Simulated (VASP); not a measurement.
Re3Hg:

```xyz
4
Lattice="4.0535 0.0000 0.0000 0.0000 4.0535 0.0000 0.0000 0.0000 4.0535" Properties=species:S:1:pos:R:3 pbc="T T T"
Re    0.0000    2.0267    2.0267
Re    2.0267    0.0000    2.0267
Re    2.0267    2.0267    0.0000
Hg    0.0000    0.0000    0.0000
```

```yaml
Program: VASP 6.6.1
Task: relaxation of cell and atoms
Functional: PBE
Potentials_or_basis: VASP PAW PBE potentials, release 64 (Re, Hg)
Cutoff: 600 eV
k_mesh: 4 × 4 × 4
Occupations: gaussian, width 0.1 eV
Spin: no spin polarisation
```

At the start: pressure -11.8 GPa; volume 16.65 Å³/atom.

Q: Where does the relaxation end?

A: Over 4 steps the energy falls by 29.5 meV/atom and the volume is 15.89 Å³/atom (-4.5 %); space group Pm-3m (No. 221, to 0.05 Å).

Step by step:
```tsv
step	energy change (eV)	largest force (eV/Å)	pressure (GPa)	volume (Å³)
1	0.0000	0.0000	-11.78	66.60
2	1.0508	0.0000	53.04	55.48
3	-0.1176	0.0000	-0.67	63.70
4	-0.1179	0.0000	-0.13	63.58
```

Final structure:
```xyz
4
Lattice="3.9912 0.0000 0.0000 0.0000 3.9912 0.0000 0.0000 0.0000 3.9912" Properties=species:S:1:pos:R:3 pbc="T T T"
Re    0.0000    1.9956    1.9956
Re    1.9956    0.0000    1.9956
Re    1.9956    1.9956    0.0000
Hg    0.0000    0.0000    0.0000
```

Caveat: the k points lie up to 0.39 Å⁻¹ apart in the final cell.

Run time: the PBE cell relaxation behind this (4 atoms in its input) needed 42 s on one MPI rank of Intel Xeon Platinum 8488C (Sapphire Rapids). Command: `mpirun -np 1 vasp_std > vasp.out`. The host was shared, so the time is rough.

Refining the calculation:

The output of the VASP run above holds a warning:

```
Your highest band is occupied at some k-points! Unless you are
performing a calculation for an insulator or semiconductor, without
unoccupied bands, you have included TOO FEW BANDS!! Please increase
the parameter NBANDS in file INCAR to ensure that the highest band
is unoccupied at all k-points. It is always recommended to include
a few unoccupied bands to accelerate the convergence of
molecular-dynamics runs (even for insulators or semiconductors),
since the presence of unoccupied bands improves wavefunction
prediction and helps to suppress 'band-crossings'.
```

With 20 bands the highest one wasn't always empty. A run without an empty band can't tell whether further states should be occupied, and if they should, its results are off.

The run was repeated with this line in the INCAR, all else as before:

```
NBANDS = 28
```

The warning no longer appears.

|  | first run | second run |
| --- | --- | --- |
| relaxed volume per atom (Å³) | 15.89 | 15.90 |
| relaxed length of the first cell vector (Å) | 3.991 | 3.991 |

Here the values hardly move, which could only be known by checking.

Both runs used VASP 6.6.1, the later one in a build with local bug fixes. The second took 51 s on one core of an Intel Xeon 6975P-C, on a shared host.
